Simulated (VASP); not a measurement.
# SbP in VASP: further runs, part 2 of 2

VASP 6.6.1. Earlier steps stand in the parts before.

## Step 3: Vibrations by perturbation theory, PBE

File INCAR:

```
SYSTEM = SbP
PREC = Accurate ; ENCUT = 520
EDIFF = 1E-8 ; ISMEAR = 0
SIGMA = 0.01 ; LREAL = .False.
LASPH = .True. ; NELM = 80
ALGO = Normal ; ISIF = 2
LWAVE = .False. ; LCHARG = .False.
LDIPOL = .True. ; IDIPOL = 3
DIPOL = 0.5 0.5 0.298 ; GGA = PE
NBANDS = 12 ; IBRION = 8
NSW = 1
```

File KPOINTS:

```
regular mesh
0
Gamma
  12 12 1
  0 0 0
```

File POSCAR:

```
SbP
1.0
    3.7338067946     -0.0000000029      0.0000000000
   -1.8669033948      3.2335715384      0.0000000000
    0.0000000000      0.0000000000     26.8369017600
Sb P
1 1
Direct
    0.6666666667      0.3333333333      0.3247980156
    0.3333333333      0.6666666667      0.2713959916
```

Potentials or basis: VASP PAW PBE potentials, release 64 (Sb, P).

The run is started by

```
$ cat potpaw_PBE.64/Sb/POTCAR potpaw_PBE.64/P/POTCAR > POTCAR
$ mpirun -np 1 vasp_std > vasp.out
```

OUTCAR:

```text
SYSTEM = SbP
   PREC = Accurate
   ENCUT = 520
   EDIFF = 1E-8
   ISMEAR = 0
   LREAL = .False.
   LASPH = .True.
   NELM = 80
   ISIF = 2
   GGA = PE
   IBRION = 8
   NSW = 1

 ion  position               nearest neighbor table
   1  0.667  0.333  0.325-   2 2.59   2 2.59   2 2.59
   2  0.333  0.667  0.271-   1 2.59   1 2.59   1 2.59

  LATTYP: Found a hexagonal cell.
 ALAT       =     3.7338067946
 C/A-ratio  =     7.1875443043

  Lattice vectors:

 A1 = (   3.7338067946,  -0.0000000029,   0.0000000000)
 A2 = (  -1.8669033948,   3.2335715384,   0.0000000000)
 A3 = (   0.0000000000,   0.0000000000,  26.8369017600)

Analysis of symmetry for initial positions (statically):
=====================================================================
 Subroutine PRICEL returns:
 Original cell was already a primitive cell.

 Routine SETGRP: Setting up the symmetry group for a
 hexagonal supercell.

 Subroutine GETGRP returns: Found  6 space group operations
 (whereof  6 operations were pure point group operations)
 out of a pool of 24 trial point group operations.

The static configuration has the point symmetry C_3v.

Analysis of symmetry for dynamics (positions and initial velocities):
=====================================================================
 Subroutine PRICEL returns:
 Original cell was already a primitive cell.

 Routine SETGRP: Setting up the symmetry group for a
 hexagonal supercell.

 Subroutine GETGRP returns: Found  6 space group operations
 (whereof  6 operations were pure point group operations)
 out of a pool of 24 trial point group operations.

The dynamic configuration has the point symmetry C_3v.

 Subroutine INISYM returns: Found  6 space group operations
 (whereof  6 operations are pure point group operations),
 and found     1 'primitive' translations

----------------------------------------------------------------------------------------

                                     Primitive cell

  volume of cell :     324.0162

  direct lattice vectors                    reciprocal lattice vectors
     3.733806795 -0.000000003  0.000000000     0.267823178  0.154627783  0.000000000
    -1.866903395  3.233571538  0.000000000     0.000000000  0.309255567  0.000000000
     0.000000000  0.000000000 26.836901760     0.000000000  0.000000000  0.037262125

  length of vectors
     3.733806795  3.733806795 26.836901760     0.309255567  0.309255567  0.037262125

  position of ions in fractional coordinates (direct lattice)
     0.666666667  0.333333333  0.324798016
     0.333333333  0.666666667  0.271395992

  ion indices of the primitive-cell ions
   primitive index   ion index
                 1           1
                 2           2

[... 139 lines left out ...]
     11       1.8201      0.00000
     12       2.2823      0.00000
[... 258 lines left out ...]
      1     -13.0141      2.00000
      2     -12.1770      2.00000
      3      -7.8592      2.00000
      4      -5.6436      2.00000
      5      -5.2585      2.00000
      6      -1.8769      0.00000
      7       0.2642      0.00000
      8       1.0875      0.00000
      9       3.8319      0.00000
     10       4.1154      0.00000
     11       4.6158      0.00000
     12       4.9515      0.00000

------------------------ aborting loop because EDIFF is reached ----------------------------------------

 vacuum level on the upper side and lower side of the slab       (xc-potential included)        -0.404         0.353

  FORCE on cell =-STRESS in cart. coord.  units (eV):
  Direction    XX          YY          ZZ          XY          YZ          ZX
  --------------------------------------------------------------------------------------
  -------------------------------------------------------------------------------------
  Total        0.0017150      0.0017150      0.0659887     -0.0000000     -0.0000000      0.0000000
  in kB        0.0084801      0.0084801      0.3262971     -0.0000000     -0.0000000      0.0000000
  external PRESSURE =       0.1144191 kB  Pullay stress =       0.0000000 kB

 VOLUME and BASIS-vectors are now :
 -----------------------------------------------------------------------------
  energy-cutoff  :      520.00
  volume of cell :      324.02
      direct lattice vectors                 reciprocal lattice vectors
     3.733806795 -0.000000003  0.000000000     0.267823178  0.154627783  0.000000000
    -1.866903395  3.233571538  0.000000000     0.000000000  0.309255567  0.000000000
     0.000000000  0.000000000 26.836901760     0.000000000  0.000000000  0.037262125

 POSITION                                       TOTAL-FORCE (eV/Angst)
 -----------------------------------------------------------------------------------
      1.86690      1.07786      8.71657         0.000000      0.000000      0.048922
      0.00000      2.15571      7.28343        -0.000000     -0.000000     -0.048922
 -----------------------------------------------------------------------------------
    total drift:                               -0.000000      0.000000      0.000178

  FREE ENERGIE OF THE ION-ELECTRON SYSTEM (eV)
  ---------------------------------------------------
  free  energy   TOTEN  =        -9.2338039891 eV

  energy  without entropy=       -9.2338039891  energy(sigma->0) =       -9.23380399

[... ionic steps 2 to 3 ...]

--------------------------------------- Ionic step        4  -------------------------------------------

------------------------ aborting loop because EDIFF is reached ----------------------------------------
[... 11 lines left out ...]
[... ionic steps 8 to 8 ...]

--------------------------------------- Ionic step        9  -------------------------------------------

 Free energy of the ion-electron system (eV)
  ---------------------------------------------------
  ---------------------------------------------------
  free energy    TOTEN  =        -0.06205358 eV

  energy without entropy =       -0.06205358

------------------------ aborting loop because EDIFF is reached ----------------------------------------

 INTERNAL STRAIN TENSOR  FOR ION    2  DIRECTION 3   (eV/Angst):
 -----------------------------------------------------------------------------
     7.47536 -0.00000  0.00000
    -0.00000  7.47536 -0.00000
    -0.00000  0.00000 17.05108

 INTERNAL STRAIN TENSOR FOR ION    2 for displacements in x,y,z  (eV/Angst):
          X           Y           Z          XY          YZ          ZX
  --------------------------------------------------------------------------------
  x    -0.00000     0.00000    -0.00000    -3.53838    -0.00000     9.96393
  y    -3.53838     3.53838     0.00000     0.00000    10.01188    -0.00000
  z     7.47536     7.47536    17.05108    -0.00000     0.00000     0.00000

 SECOND DERIVATIVES (NOT SYMMETRIZED)
 ------------------------------------
               1X          1Y          1Z          2X          2Y          2Z
  1X    -7.182322    0.000000   -0.000000    7.182322   -0.000000    0.000000
  1Y     0.000000   -7.182322    0.000000   -0.000000    7.182322   -0.000000
  1Z     0.000000   -0.000000  -11.635827   -0.000000    0.000000   11.635827
  2X     7.179854   -0.000000   -0.000000   -7.179854    0.000000    0.000000
  2Y    -0.000000    7.179854    0.000000    0.000000   -7.179854   -0.000000
  2Z     0.000000   -0.000000   11.533104    0.000000    0.000000  -11.533104

 Eigenvectors and eigenvalues of the dynamical matrix
 ----------------------------------------------------

   1 f  =   10.693920 THz    67.191882 2PiTHz  356.710780 cm-1    44.226480 meV
             X         Y         Z           dx          dy          dz
      1.866903  1.077857  8.716572    -0.000000    0.000000   -0.451940
      0.000000  2.155714  7.283428    -0.000000    0.000000    0.892048
[... 21 lines left out ...]
   6 f/i=    0.019115 THz     0.120101 2PiTHz    0.637597 cm-1     0.079052 meV
             X         Y         Z           dx          dy          dz
      1.866903  1.077857  8.716572    -0.000000    0.000000   -0.892048
      0.000000  2.155714  7.283428    -0.000000    0.000000   -0.451940

--------------------------------------------------------------------------------------------------------

 ELASTIC MODULI CONTR FROM IONIC RELAXATION (kBar)
 Direction    XX          YY          ZZ          XY          YZ          ZX
 --------------------------------------------------------------------------------
 XX         -28.2330    -12.2844    -48.6548      0.0000     22.7032      0.0000
 YY         -12.2844    -28.2330    -48.6548      0.0000    -22.7032     -0.0000
 ZZ         -48.6548    -48.6548   -116.8530      0.0000      0.0000     -0.0000
 XY           0.0000      0.0000      0.0000     -7.9743     -0.0000     23.3224
 YZ          22.7032    -22.7032      0.0000     -0.0000    -64.6370      0.0000
 ZX           0.0000     -0.0000     -0.0000     23.3224      0.0000    -68.2107
 --------------------------------------------------------------------------------

 vacuum level on the upper side and lower side of the slab         1.329         2.099
```

stdout:

```text
POSCAR found type information on POSCAR SbP
 POSCAR found :  2 types and       2 ions
 scaLAPACK will be used
 LDA part: xc-table for (Slater+PW92), standard interpolation
 POSCAR, INCAR and KPOINTS ok, starting setup
 FFT: planning ... GRIDC
 FFT: planning ... GRID_SOFT
 FFT: planning ... GRID
 WAVECAR not read
 entering main loop
 Linear response reoptimize wavefunctions to high precision
 Linear response DOF=           4
 Linear response progress:
 first order change of Fermi-energy   0.12972E-03
 force on displaced ion       1 direction 1 :  -7.182  -0.001  -0.000
 Linear response progress:
 first order change of Fermi-energy   0.31749E+01
 force on displaced ion       1 direction 3 :   0.000   0.000 -11.636
 Linear response progress:
 first order change of Fermi-energy  -0.93509E-05
 force on displaced ion       2 direction 1 :  -7.180  -0.001   0.000
 Linear response progress:
 first order change of Fermi-energy  -0.88438E+01
 force on displaced ion       2 direction 3 :   0.000  -0.000 -11.533
 Linear response finished
```

It took 20 min on 1 thread of AMD EPYC 7R13 (Zen 3), shared host; peak memory 0.95 GiB.

Results:

```yaml
Highest_phonon_frequency_at_Γ_LO-TO_splitting_left_out: 357 cm⁻¹
```

Phonon frequencies in cm⁻¹ (negative: imaginary):
| q point | frequencies |
| --- | --- |
| (0.000, 0.000, 0.000) | -1 0 0 281 281 357 |

Caveat: spin-orbit coupling is left out, which moves the levels of the heavy elements.

Refining the calculation:

There is a fault in the input of one of the VASP runs behind these results (SbP, PBE, 12×12×1 mesh). The input combines linear response with the dipole correction (LDIPOL). VASP 6.6.1 accepts that, but its response along the slab's normal is then wrong, which can show as a false mode. The response step should run without the correction, or use finite differences.

The run was repeated with LDIPOL, IDIPOL and DIPOL removed from the response step, and nothing else changed.

|  | first run | second run |
| --- | --- | --- |
| lowest mode of the calculated cell (cm⁻¹) | -1 | 0 |
| highest mode of the calculated cell (cm⁻¹) | 357 | 357 |

A negative frequency stands for an imaginary one. Here the changes are small in absolute terms, which could only be known by checking.

Both runs used VASP 6.6.1, the later one in a build with local bug fixes that don't change this comparison. The second took 16 min on one core of an Intel Xeon 6975P-C, on a shared host.
